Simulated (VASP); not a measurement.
# A VASP study of MgGaPSe (PBEsol + D3(BJ)): structure first, properties next, part 8 of 8

What structure does MgGaPSe take at this level, and what are its properties? The cell is invented: it takes the structure of a Materials Project entry for ZnGaPS (space group 160 there), with some of its atoms replaced by other elements, volume scaled by an estimate. It may not be a known or stable phase. The atoms of the start are displaced at random from the sites of a R3m cell.

VASP 6.6.1; PBEsol with D3(BJ); plane waves and PAW (Se, Ga_d, P, Mg); invented cell.

So far, gap on the k-mesh (eV): step 2 (rough relaxation of the start cell) 1.52; step 3 (relaxing cell and atoms (PBEsol + D3(BJ))) 1.54; step 6 (total and projected DOS (PBEsol + D3(BJ))) 1.54.

## Step 10: Field gradients at the nuclei (PBEsol + D3(BJ))

Field gradients probe how far the charge around each nucleus departs from cubic symmetry; LASPH keeps the non-spherical terms inside the spheres.

Contents of INCAR:

```
SYSTEM = MgGaPSe
PREC = Accurate
ENCUT = 400
EDIFF = 1E-07
NELM = 100
ISMEAR = -1
SIGMA = 0.05
LREAL = .FALSE.
ALGO = Normal
GGA = PS
IVDW = 12
NBANDS = 19
LORBIT = 11
LWAVE = .FALSE.
LCHARG = .FALSE.
KPAR = 2
LEFG = .TRUE.
LASPH = .TRUE.
```

Contents of POSCAR:

```
MgGaPSe
1.0
    3.3957904926     -1.9605671365      0.0002746655
    3.3957904926      1.9605671365      0.0002746655
   -2.2613127420      0.0000000000      6.6937267810
Se Ga P Mg
1 1 1 1
Direct
    0.6164393817      0.6164393817      0.8592685506
    0.4952956285      0.4952956285      0.4928603086
    0.1278096726      0.1278096726      0.3902155306
    0.0021781652      0.0021781652      0.0167696102
```

Contents of KPOINTS:

```
Automatic mesh
0
Gamma
6 6 3
0 0 0
```

PAW data sets: Se, Ga_d, P and Mg (PBE family, release 64).

Launch:

```bash
$ mpirun -np 2 vasp_std
```

Output:

```text
[... set-up lines as in an earlier step ...]
 entering main loop
       N       E                     dE             d eps       ncg     rms          rms(c)
DAV:   1     0.140105049114E+03    0.14011E+03   -0.10345E+04  1298   0.131E+03
DAV:   2    -0.329390734893E+01   -0.14340E+03   -0.13775E+03  1508   0.298E+02
DAV:   3    -0.177186145450E+02   -0.14425E+02   -0.14217E+02  1541   0.874E+01
DAV:   4    -0.181317540750E+02   -0.41314E+00   -0.41251E+00  1721   0.158E+01
DAV:   5    -0.181395096558E+02   -0.77556E-02   -0.77535E-02  1628   0.185E+00    0.507E+00
DAV:   6    -0.175473774297E+02    0.59213E+00   -0.10653E+00  1977   0.169E+01    0.323E+00
DAV:   7    -0.174637223024E+02    0.83655E-01   -0.44257E-01  1506   0.355E+00    0.128E+00
DAV:   8    -0.174615588728E+02    0.21634E-02   -0.28735E-02  1593   0.212E+00    0.259E-01
DAV:   9    -0.174618831032E+02   -0.32423E-03   -0.29648E-03  1757   0.794E-01    0.127E-01
DAV:  10    -0.174619100152E+02   -0.26912E-04   -0.32333E-04  1534   0.124E-01    0.643E-02
DAV:  11    -0.174619808032E+02   -0.70788E-04   -0.64856E-05  1486   0.683E-02    0.254E-02
DAV:  12    -0.174619875670E+02   -0.67638E-05   -0.11625E-05  1547   0.244E-02    0.809E-03
DAV:  13    -0.174619876964E+02   -0.12943E-06   -0.21279E-06  1662   0.102E-02    0.210E-03
DAV:  14    -0.174619877314E+02   -0.34980E-07   -0.33684E-07  1481   0.588E-03
ion   1
     0.0000000     0.0000000     0.0000000    -2.5131486     0.0006258    -0.0017504
     0.0000499     0.0000000     0.0000000    -2.5131486     0.0006258    -0.0017504
     0.0000687     0.0000000     0.0000000    -2.5131486     0.0006258    -0.0017504
     0.0000946     0.0000000     0.0000000    -2.5131486     0.0006258    -0.0017504
     0.0001302     0.0000000     0.0000000    -2.5131485     0.0006258    -0.0017504

     0.0000000     0.0000000     0.0000000  -132.3014921     0.2226805    -0.0732159
     0.0000499     0.0000000     0.0000000  -132.2958325     0.2226716    -0.0732127
     0.0000687     0.0000000     0.0000000  -132.2926635     0.2226667    -0.0732109
     0.0000946     0.0000000     0.0000000  -132.2875300     0.2226588    -0.0732079
     0.0001302     0.0000000     0.0000000  -132.2792553     0.2226461    -0.0732032

ion   2
     0.0000000     0.0000000     0.0000000    -0.1103397    -0.0005252     0.0001597
     0.0000481     0.0000000     0.0000000    -0.1103397    -0.0005252     0.0001597
     0.0000628     0.0000000     0.0000000    -0.1103397    -0.0005252     0.0001597
     0.0000820     0.0000000     0.0000000    -0.1103397    -0.0005252     0.0001597
     0.0001070     0.0000000     0.0000000    -0.1103398    -0.0005252     0.0001597

     0.0000000     0.0000000     0.0000000   -45.8454635    -0.1484445    -0.0560456
     0.0000481     0.0000000     0.0000000   -45.8438175    -0.1484396    -0.0560437
     0.0000628     0.0000000     0.0000000   -45.8430391    -0.1484373    -0.0560428
     0.0000820     0.0000000     0.0000000   -45.8418620    -0.1484338    -0.0560414
     0.0001070     0.0000000     0.0000000   -45.8400918    -0.1484286    -0.0560394

ion   3
     0.0000000     0.0000000     0.0000000     1.9053968     0.0000711     0.0061253
     0.0000365     0.0000000     0.0000000     1.9053968     0.0000711     0.0061253
     0.0000503     0.0000000     0.0000000     1.9053967     0.0000711     0.0061253
     0.0000692     0.0000000     0.0000000     1.9053967     0.0000711     0.0061253
     0.0000953     0.0000000     0.0000000     1.9053967     0.0000711     0.0061253

     0.0000000     0.0000000     0.0000000    40.2344959    -0.0546604     0.0986338
     0.0000365     0.0000000     0.0000000    40.2344024    -0.0546603     0.0986335
     0.0000503     0.0000000     0.0000000    40.2343450    -0.0546602     0.0986334
     0.0000692     0.0000000     0.0000000    40.2342495    -0.0546600     0.0986332
     0.0000953     0.0000000     0.0000000    40.2340917    -0.0546598     0.0986328

ion   4
     0.0000000     0.0000000     0.0000000     0.3805144     0.0069183     0.0018395
     0.0000337     0.0000000     0.0000000     0.3805144     0.0069183     0.0018395
     0.0000464     0.0000000     0.0000000     0.3805144     0.0069183     0.0018395
     0.0000638     0.0000000     0.0000000     0.3805144     0.0069183     0.0018395
     0.0000879     0.0000000     0.0000000     0.3805144     0.0069183     0.0018395

     0.0000000     0.0000000     0.0000000     6.8751506     0.0976454     0.0203869
     0.0000337     0.0000000     0.0000000     6.8751433     0.0976453     0.0203868
     0.0000464     0.0000000     0.0000000     6.8751388     0.0976452     0.0203868
     0.0000638     0.0000000     0.0000000     6.8751311     0.0976451     0.0203868
     0.0000879     0.0000000     0.0000000     6.8751183     0.0976450     0.0203868

   1 F= -.18573019E+02 E0= -.18573019E+02  d E =-.109944E-07
```

Run time: 31 s. Hardware: 2 MPI ranks of AMD EPYC 7R43, shared host; peak memory 0.36 GiB; 59 s of CPU time.

Parts of OUTCAR (step 10):

```text
   k-points           NKPTS =     34   k-points in BZ     NKDIM =     34   number of bands    NBANDS=     19

   NELECT =      26.0000    total number of electrons

 E-fermi :   3.6322

 k-point     1 :       0.0000    0.0000    0.0000
  band No.  band energies     occupation
    ...
      9       2.0281      2.00000
     10       2.0285      2.00000
     11       2.6338      2.00000
     12       2.8372      2.00000
     13       2.8376      2.00000
     14       4.3763      0.00000
     15       5.9698      0.00000
     16       7.4818      0.00000
     17       7.4829      0.00000
     18       8.0247      0.00000
    ...

 Edisp (eV)   -1.11103

  Total       0.01273     0.01136    -0.00427     0.00000     0.00000    -0.00219
  in kB       0.22874     0.20411    -0.07667     0.00000     0.00000    -0.03934
  external pressure =        0.12 kB  Pullay stress =        0.00 kB

 POSITION                                       TOTAL-FORCE (eV/Angst)
 -----------------------------------------------------------------------------------
      2.24352      0.00000      5.75205         0.000815      0.000000     -0.000229
      2.24933      0.00000      3.29934        -0.000184      0.000000     -0.002541
     -0.01437      0.00000      2.61207        -0.002959      0.000000     -0.004768
     -0.02313      0.00000      0.11225         0.002328      0.000000      0.007538
 -----------------------------------------------------------------------------------
    total drift:                                0.000621      0.000000      0.000568

  FREE ENERGIE OF THE ION-ELECTRON SYSTEM (eV)
  ---------------------------------------------------
  free  energy   TOTEN  =       -18.5730186704 eV

  energy  without entropy=      -18.5730186594  energy(sigma->0) =      -18.57301866

 Electric field gradients after diagonalization (V/A^2)
 (convention: |V_zz| > |V_xx| > |V_yy|)
----------------------------------------------------------------------
 ion       V_xx      V_yy      V_zz     asymmetry (V_yy - V_xx)/ V_zz
----------------------------------------------------------------------
   1     -83.565   -83.406   166.971       0.001
   2     -28.725   -28.597    57.322       0.002
   3      25.361    25.148   -50.509       0.004
   4       4.554     4.507    -9.061       0.005
----------------------------------------------------------------------

[... 6 parts as in an earlier step ...]

[... 10 further parts left out ...]
```

A gap read on the k-mesh alone can miss the band edges.

Numbers from this step:

```yaml
scf_cycles: 14
irreducible_k_points: 34
free_energy_toten: -18.57 eV
fermi_energy: 3.632 eV
pressure: 0.01187 GPa
gap_on_the_k_mesh: 1.539 eV
least_direct_gap_on_the_k_mesh: 1.539 eV
```

Electric field gradients, by row:

```csv
atom,Vxx (V/Å²),Vyy (V/Å²),Vzz (V/Å²),asymmetry
Se1,-83.56,-83.41,167,0.001
Ga2,-28.73,-28.6,57.32,0.002
P3,25.36,25.15,-50.51,0.004
Mg4,4.554,4.507,-9.061,0.005
```

The largest gradient, 166.97 V/Å², sits on Se1; the stable nuclei of Se have no quadrupole moment in their ground state, so NMR and NQR don't see it.

## Step 11: Outcome

| Item | Value |
| --- | --- |
| relaxed volume | 22.28 Å³/atom |
| relaxed conventional cell a, b, c | 3.921, 3.921, 20.082 Å; angles 90.0, 90.0, 120.0° |
| space group after relaxing, within 0.02 Å (lengths above averaged to it) | R3m (No. 160) |
| band gap | 1.54 eV, direct |
| gap among the points of the DOS mesh alone, an upper bound | 1.54 eV |
| bulk modulus (Hill) | 67.1 GPa |
| shear modulus (Hill) | 27.7 GPa |
| Debye temperature from the elastic constants | 320 K |
| highest zone-centre mode | 372 cm⁻¹ |
| largest field gradient Vzz | 166.97 V/Å² on Se1 |

What this shows: With PBEsol + D3(BJ), MgGaPSe relaxes to 22.28 Å³/atom in space group R3m and has a direct gap of 1.54 eV. Band structure (PBEsol + D3(BJ)): On this path the gap is direct, 1.54 eV, with the valence top at Γ and the conduction bottom at Γ. Vibrations at Γ (PBEsol + D3(BJ)): The highest mode in this list at Γ, 371.5 cm⁻¹, has its largest share on Mg (58 % of the kinetic energy). Response to an electric field (PBEsol + D3(BJ)): The principal values of the electronic dielectric tensor with local fields are 7.22, 8.60 and 8.60. Response to an electric field (PBEsol + D3(BJ)): Mean Born effective charge: Se1 -1.97, Ga2 2.35, P3 -2.27, Mg4 1.90 e. Semilocal functionals usually underestimate gaps. Spin-orbit coupling is left out; it would split some degenerate bands. Modes at Γ alone can't show that the crystal is stable at other wave vectors, and the LO-TO splitting is not included. No search among competing phases was made. All values are for a static lattice at zero temperature.

## Correction: too coarse a k mesh for the dielectric tensor

The run discussed here is from an earlier part, so its input isn't shown above.

The dielectric tensor of the dielectric run of MgGaPSe at PBEsol with D3(BJ) comes from a 8×8×4 mesh. It converges far more slowly with the k mesh than the energy does, because the transitions with the least energy weigh most and often lie in a small part of the zone. VASP doesn't warn of that, so only denser meshes can show it.

The rerun has a denser mesh. Changes to INCAR:

```diff
-KPAR = 2
+KPAR = 16
```

KPOINTS:

```
Automatic mesh
0
Gamma
16 16 8
0 0 0
```

KPAR shares the k points among the ranks. The runs of the test:

| run | k mesh | ε∞ xx | ε∞ zz | wall time |
| --- | --- | --- | --- | --- |
| first run | 8×8×4 | 8.597 | 7.222 | 14 min |
| the same again | 8×8×4 | 8.597 | 7.222 | 2 min |
| test | 12×12×6 | 8.076 | 7.122 | 4.1 min |
| rerun | 16×16×8 | 7.998 | 7.111 | 7.9 min |

The last step of the series changes these results by at most 0.078 in ε∞, which is about how well the rerun is converged in this setting. The first run was on 2 MPI ranks of AMD EPYC 7R43 (Zen 3), shared host. The new runs used another build of VASP 6.6.1, on 16 MPI ranks of AMD EPYC (Zen 5) in a virtual machine, shared host.

ε∞ xx goes from 8.597 to 7.998 (-7.0 %). These values supersede the first ones. Other numbers and conclusions above still rest on the first settings, and may be off too.

[Lines on the potential files, build, host, timing and source positions are cut from VASP's logs without a mark.]

[Logs are printed without paths, hosts, clocks, repeated set-up lines and the standing remarks that a program may print on its own settings, such as how far it seeks lower states.]

[Hosts, paths, dates, database ids (printed as entryN), source tags and the programs' standing remarks are cut or masked in the printed files.]

[A measured line is paired with the nearest computed mode of its activity, which favours agreement.]

[In band tables of VASP the shares of atoms and orbitals are scaled to a sum of 1 inside the atoms' spheres.]
